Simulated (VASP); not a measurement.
Mg3H2:

```
Mg H
1.0
     4.24121    0.00000    0.00000
     0.00000    4.24121    0.00000
     0.00000    0.00000    4.24121
Mg H
3 2
Direct
  0.00000 0.50000 0.50000
  0.50000 0.00000 0.50000
  0.50000 0.50000 0.00000
  0.00000 0.00000 0.00000
  0.50000 0.50000 0.50000
```

The cell was built from a structure type or drawn by symmetry, and may not be a known phase.

```yaml
Program: VASP 6.6.1
Task: relaxation of cell and atoms
Functional: PBE
Potentials_or_basis: VASP PAW PBE potentials, release 64 (Mg, H)
Cutoff: 600 eV
k_mesh: 4 × 4 × 4
Occupations: gaussian, width 0.1 eV
Spin: no spin polarisation
```

At the start: pressure 3.0 GPa; volume 15.26 Å³/atom.

Question: How do energy, volume and symmetry change on relaxing?

Answer: Over 3 steps the energy falls by 10.7 meV/atom and the volume is 16.57 Å³/atom (+8.6 %); space group Pm-3m (No. 221, to 0.1 Å) before and after.

Step by step:
```csv
step,energy change (eV),largest force (eV/Å),pressure (GPa),volume (Å³)
1,0.0000,0.0000,3.00,76.29
2,-0.0422,0.0000,1.30,79.48
3,-0.0534,0.0000,-0.18,82.86
```

Final structure:
```cif
data_structure
_symmetry_space_group_name_H-M 'P 1'
_symmetry_Int_Tables_number 1
_cell_length_a 4.3595
_cell_length_b 4.3595
_cell_length_c 4.3595
_cell_angle_alpha 90.000
_cell_angle_beta 90.000
_cell_angle_gamma 90.000
_cell_volume 82.86
loop_
_atom_site_label
_atom_site_type_symbol
_atom_site_fract_x
_atom_site_fract_y
_atom_site_fract_z
_atom_site_occupancy
Mg1 Mg 0.00000 0.50000 0.50000 1
Mg2 Mg 0.50000 0.00000 0.50000 1
Mg3 Mg 0.50000 0.50000 0.00000 1
H1 H 0.00000 0.00000 0.00000 1
H2 H 0.50000 0.50000 0.50000 1
```

Caveat: the k points lie up to 0.36 Å⁻¹ apart in the final cell; the highest band isn't always empty, so the run may have too few bands.

Timing: the PBE cell relaxation behind this (5 atoms in its input) took 36 s of wall time on one MPI rank of AMD EPYC 7R13. Launch command: `mpirun -np 1 vasp_std > vasp.out`. The host was shared with other jobs, which can slow a run.

Checking the settings:

There is a warning in the output of the VASP run above:

```
Your highest band is occupied at some k-points! Unless you are
performing a calculation for an insulator or semiconductor, without
unoccupied bands, you have included TOO FEW BANDS!! Please increase
the parameter NBANDS in file INCAR to ensure that the highest band
is unoccupied at all k-points. It is always recommended to include
a few unoccupied bands to accelerate the convergence of
molecular-dynamics runs (even for insulators or semiconductors),
since the presence of unoccupied bands improves wavefunction
prediction and helps to suppress 'band-crossings'.
```

With 8 bands the highest one wasn't always empty. A run without an empty band can't tell whether further states should be occupied, and if they should, its results are off.

So the calculation was run again with this line in the INCAR, and nothing else changed:

```
NBANDS = 14
```

The warning no longer appears.

|  | first run | second run |
| --- | --- | --- |
| relaxed volume per atom (Å³) | 16.57 | 16.56 |
| relaxed length of the first cell vector (Å) | 4.360 | 4.358 |

Here the values hardly move, which could only be known by checking. The table's cell vectors are those of the input file, which needn't be the axes named or drawn above.

Both runs used VASP 6.6.1, the later one in a build with local bug fixes. The second took 19 s on one core of an Intel Xeon 6975P-C, on a shared host.
